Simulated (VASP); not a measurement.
# BaSr in VASP: a series of runs

Runs on BaSr. Level: PBEsol. Tasks: single point.

Everything below comes from runs of VASP 6.6.1. Logs are shortened: lines on timing, memory, paths and dates and some standing lists are left out, and cuts for length are marked.

**1. The cell of the first run**

The cell holds a slab with vacuum, 4 atoms: a = 4.278 Å, b = 6.921 Å, c = 12.096 Å, α = 90.00°, β = 90.00°, γ = 90.00°.

**2. Single point, PBEsol**

The input, INCAR:

```
ALGO = Normal ; DIPOL = 0.5 0.5 0.500
EDIFF = 1E-6 ; ENCUT = 520
GGA = PS ; IDIPOL = 3
ISIF = 2 ; ISMEAR = 1
LASPH = T ; LCHARG = F
LDIPOL = T ; LREAL = F
LWAVE = F ; NBANDS = 28
NELM = 60 ; PREC = Accurate
SIGMA = 0.05
```

The input, KPOINTS:

```
k-points
0
Gamma
  4 3 1
```

The input, POSCAR:

```
BaSr
1.0
    4.2783540000      0.0000000000      0.0000000000
    0.0000000000      6.9208260000      0.0000000000
    0.0000000000      0.0000000000     12.0963522855
Ba Sr
2 2
Direct
    0.0000000000      0.0000000000      0.2480086500
    0.6876068858      0.0000000000      0.5839971167
    0.3438034429      0.5000000000      0.4160028833
    0.0314103287      0.5000000000      0.7519913500
```

Potentials or basis: VASP PAW PBE potentials, release 64 (Ba_sv, Sr_sv).

Launch:

```sh
$ cat potpaw_PBE.64/Ba_sv/POTCAR potpaw_PBE.64/Sr_sv/POTCAR > POTCAR
$ mpirun -np 1 vasp_std > vasp.out
```

OUTCAR:

```text
EDIFF = 1E-6
   ENCUT = 520
   GGA = PS
   ISIF = 2
   ISMEAR = 1
   LASPH = T
   LREAL = F
   NELM = 60
   PREC = Accurate

 ion  position               nearest neighbor table
   1  0.000  0.000  0.248-   3 4.27   3 4.27   2 4.28   3 4.90   3 4.90
   2  0.688  0.000  0.584-   4 4.27   4 4.27   3 4.27   3 4.27   1 4.28   4 4.90   4 4.90   3 4.90
                             3 4.90
   3  0.344  0.500  0.416-   1 4.27   1 4.27   2 4.27   2 4.27   4 4.28   1 4.90   1 4.90   2 4.90
                             2 4.90   4 5.02
   4  0.031  0.500  0.752-   2 4.27   2 4.27   3 4.28   2 4.90   2 4.90   3 5.02

  LATTYP: Found a simple orthorhombic cell.
 ALAT       =     4.2783540000
 B/A-ratio  =     1.6176375307
 C/A-ratio  =     2.8273378700

  Lattice vectors:

 A1 = (   4.2783540000,   0.0000000000,   0.0000000000)
 A2 = (   0.0000000000,   6.9208260000,   0.0000000000)
 A3 = (   0.0000000000,   0.0000000000,  12.0963522855)

Analysis of symmetry for initial positions (statically):
=====================================================================
 Subroutine PRICEL returns:
 Original cell was already a primitive cell.

 Routine SETGRP: Setting up the symmetry group for a
 simple orthorhombic supercell.

 Subroutine GETGRP returns: Found  2 space group operations
 (whereof  2 operations were pure point group operations)
 out of a pool of  8 trial point group operations.

The static configuration has the point symmetry C_1h.

Analysis of symmetry for dynamics (positions and initial velocities):
=====================================================================
 Subroutine PRICEL returns:
 Original cell was already a primitive cell.

 Routine SETGRP: Setting up the symmetry group for a
 simple orthorhombic supercell.

 Subroutine GETGRP returns: Found  2 space group operations
 (whereof  2 operations were pure point group operations)
 out of a pool of  8 trial point group operations.

The dynamic configuration has the point symmetry C_1h.

 Subroutine INISYM returns: Found  2 space group operations
 (whereof  2 operations are pure point group operations),
 and found     1 'primitive' translations

----------------------------------------------------------------------------------------

                                     Primitive cell

  volume of cell :     358.1699

  direct lattice vectors                    reciprocal lattice vectors
     4.278354000  0.000000000  0.000000000     0.233734749  0.000000000  0.000000000
[... 80 lines left out ...]
   TEBEG  =    0.0;   TEEND  =   0.0 temperature during run
   PSTRESS=    0.0 pullay stress
   NELECT =      40.0000    total number of electrons
   NUPDOWN=      -1.0000    fix difference up-down
   EMIN   =  10.00;   EMAX   =-10.00  energy-range for DOS
   EFERMI =   0.00;   METHOD = LEGACY
   ISMEAR =     1;   SIGMA  =   0.05  broadening in eV -4-tet -1-fermi 0-gaus
   EFERMI_NEDOS =   21; number of points for ismear=-14 and -15
   IALGO  =     38    algorithm
   IMIX   =      4    mixing-type and parameters
     AMIX     =   0.40;   BMIX     =  1.00
     AMIX_MAG =   1.60;   BMIX_MAG =  1.00
  volume/ion in A,a.u.               =      89.54       604.26
  Fermi-wavevector in a.u.,A,eV,Ry     =   0.788373  1.489809  8.456458  0.621532
  Thomas-Fermi vector in A             =   1.893302
   LORBIT       =      0    0 simple, 1 ext, 2 COOP (PROOUT), +10 PAW based schemes
   GGA     = PS    functional components
   LHFCALC =     F    Hartree Fock is set to
   AEXX    =    0.0000 exact exchange contribution
   IVDW    =     0    specifies the selected vdW correction
   LEPSILON=     F    determine dielectric tensor
   LRPA    =     F    only Hartree local field effects (RPA)
 non-spin polarized calculation
 Methfessel and Paxton  Order N= 1 SIGMA  =   0.05
  energy-cutoff  :      520.00
  volume of cell :      358.17
 maximum number of plane-waves:      9692
 NGX is ok and might be reduce to    32

 dipolmoment           0.000000      0.000000     -0.117208 electrons x Angstroem

 number of electron      39.9999997 magnetization

 dipolmoment           0.000000      0.000000      0.024107 electrons x Angstroem

 Free energy of the ion-electron system (eV)
  ---------------------------------------------------
  ext. energy  EPLUGINS =         0.00000000
  ---------------------------------------------------
  free energy    TOTEN  =        -6.43258394 eV

  energy without entropy =       -6.43147550  energy(sigma->0) =       -6.43221446

 E-fermi :   0.2974     XC(G=0):  -5.9855

 val. band max:        0.2250568475   @ k =   0.5000   0.0000   0.0000
 cond. band min:       0.3031435081   @ k =   0.2500   0.0000   0.0000
 fundamental gap:      0.0780866606
 Fermi energy:         0.2974312155

 k-point     1 :       0.0000    0.0000    0.0000
  band No.  band energies     occupation
      1     -37.0492      2.00000
      2     -36.4205      2.00000
      3     -29.2156      2.00000
      4     -28.7002      2.00000
      5     -19.0341      2.00000
      6     -19.0315      2.00000
[... 175 lines left out ...]
     27       1.5340      0.00000
     28       1.5731      0.00000

------------------------ aborting loop because EDIFF is reached ----------------------------------------

 vacuum level on the upper side and lower side of the slab       (xc-potential included)        -3.038        -3.183

  FORCE on cell =-STRESS in cart. coord.  units (eV):
  Direction    XX          YY          ZZ          XY          YZ          ZX
  --------------------------------------------------------------------------------------
  -------------------------------------------------------------------------------------
  Total       -0.8969345     -2.4658872     -1.8211024      0.0000000      0.0000000      0.2704676
  in kB       -4.0121971    -11.0304877     -8.1462149      0.0000000      0.0000000      1.2098647
  external PRESSURE =      -7.7296332 kB  Pullay stress =       0.0000000 kB

 VOLUME and BASIS-vectors are now :
 -----------------------------------------------------------------------------
  energy-cutoff  :      520.00
  volume of cell :      358.17
      direct lattice vectors                 reciprocal lattice vectors
     4.278354000  0.000000000  0.000000000     0.233734749  0.000000000  0.000000000
     0.000000000  6.920826000  0.000000000     0.000000000  0.144491423  0.000000000
     0.000000000  0.000000000 12.096352286     0.000000000  0.000000000  0.082669550

 POSITION                                       TOTAL-FORCE (eV/Angst)
 -----------------------------------------------------------------------------------
      0.00000      0.00000      3.00000        -0.098728      0.000000     -0.031358
      2.94183      0.00000      7.06423        -0.139359      0.000000     -0.065839
      1.47091      3.46041      5.03212         0.108207      0.000000      0.177449
      0.13438      3.46041      9.09635         0.129880      0.000000     -0.080252
 -----------------------------------------------------------------------------------
    total drift:                                0.000259      0.000000      0.018721

  FREE ENERGIE OF THE ION-ELECTRON SYSTEM (eV)
  ---------------------------------------------------
  free  energy   TOTEN  =        -6.4325839427 eV

  energy  without entropy=       -6.4314755013  energy(sigma->0) =       -6.43221446

 vacuum level on the upper side and lower side of the slab         0.004        -0.146
```

Wall time 46 s (1 thread of Intel Xeon 6975P-C (Granite Rapids), shared host); peak memory 0.4 GiB.

Results:

```
Free energy            : -6.4326 eV
Largest force          : 0.208 eV/Å
Band gap on the k mesh : zero (bands 20 and 21 overlap by 0.08 eV)
```

Forces in eV/Å, atoms in the order of the input:
```
Ba  -0.099  0.000 -0.031
Ba  -0.139  0.000 -0.066
Sr   0.108  0.000  0.177
Sr   0.130  0.000 -0.080
```

Caveat: the k points lie up to 0.37 Å⁻¹ apart; the PAW data sets were made with another functional, which shifts forces and pressure a little; spin-orbit coupling is left out, which moves the levels of the heavy elements.

**3. Single point, PBEsol**

This run uses another cell than the first one.

The input, INCAR:

```
ALGO = Normal
DIPOL = 0.5 0.5 0.500
EDIFF = 1E-6
ENCUT = 520
GGA = PS
IDIPOL = 3
ISIF = 2
ISMEAR = 1
LASPH = T
LCHARG = F
LDIPOL = T
LREAL = F
LWAVE = F
NBANDS = 28
NELM = 60
PREC = Accurate
SIGMA = 0.05
```

KPOINTS is that of step 2.

The input, POSCAR:

```
BaSr
1.0
    4.2783540000      0.0000000000      0.0000000000
    0.0000000000      6.9208260000      0.0000000000
    0.0000000000      0.0000000000     14.0963522855
Ba Sr
2 2
Direct
    0.0000000000      0.0000000000      0.2837613532
    0.6876068858      0.0000000000      0.5720795489
    0.3438034429      0.5000000000      0.4279204511
    0.0314103287      0.5000000000      0.7162386468
```

Potentials or basis: VASP PAW PBE potentials, release 64 (Ba_sv, Sr_sv).

Launch:

```sh
$ cat potpaw_PBE.64/Ba_sv/POTCAR potpaw_PBE.64/Sr_sv/POTCAR > POTCAR
$ mpirun -np 1 vasp_std > vasp.out
```

Wall time 60 s (1 thread of Intel Xeon 6975P-C (Granite Rapids), shared host); peak memory 0.44 GiB.

The run converged. Its results:

| Quantity | Value |
| --- | --- |
| Free energy | -6.3137 eV |
| Largest force | 0.231 eV/Å |
| Band gap on the k mesh | zero (bands 20 and 21 overlap by 0.11 eV) |

Forces on the atoms (eV/Å):
```
Ba  -0.082  0.000  0.079
Ba  -0.158  0.000 -0.085
Sr   0.114  0.000  0.199
Sr   0.126  0.000 -0.194
```

Levels at points of the mesh, in eV from the Fermi level:
```csv
k point,band 17,band 18,band 19,band 20,band 21,band 22,band 23,band 24
"(0.00, 0.00, 0.00)",-2.89,-1.88,-0.78,-0.52,0.19,0.25,0.47,0.67
"(0.50, 0.00, 0.00)",-0.90,-0.68,-0.37,-0.16,-0.11,0.16,0.49,0.57
```

Caveat: the k points lie up to 0.37 Å⁻¹ apart; the PAW data sets were made with another functional, which shifts forces and pressure a little; spin-orbit coupling is left out, which moves the levels of the heavy elements.

The gap in the log of VASP goes by the Fermi energy; the results here count the filled bands.

Follow-up:

The output of the VASP runs behind these results holds a warning:

```
The minimum charge density times volume of the cell along the axis
of the dipole correction is larger 1E-1, which could mean that your
workfunction is not accurate as there is no field free region in
your cell. Please consider either increasing the size of your cell
along the dipole correction (vacuum dimension) or perhaps
increasing the precision of your calculation.
```

The vacuum is too thin. The density hasn't died away where the dipole correction puts its step in the potential, so the correction isn't reliable.

Each run in the table below was done again with the change shown and all else as before. The warning no longer appears.

| run | change | quantity | first run | second run |
| --- | --- | --- | --- | --- |
| BaSr, PBEsol, 4×3×1 mesh, input cell of 89.54 Å³ per atom | 8 Å more vacuum | energy per atom, σ → 0 (eV) | -1.6081 | -1.5718 |
| BaSr, PBEsol, 4×3×1 mesh, input cell of 104.35 Å³ per atom | 8 Å more vacuum | energy per atom, σ → 0 (eV) | -1.5783 | -1.5717 |

As far as this setting goes, the second runs' values are the better ones. The other settings are as before, and weren't tested. What the text above works out from the first values needs another look.

All runs used VASP 6.6.1, the later ones in a build with local bug fixes that don't change this comparison. The second runs took 128 s to 164 s each on one core of an Intel Xeon, on a shared host.
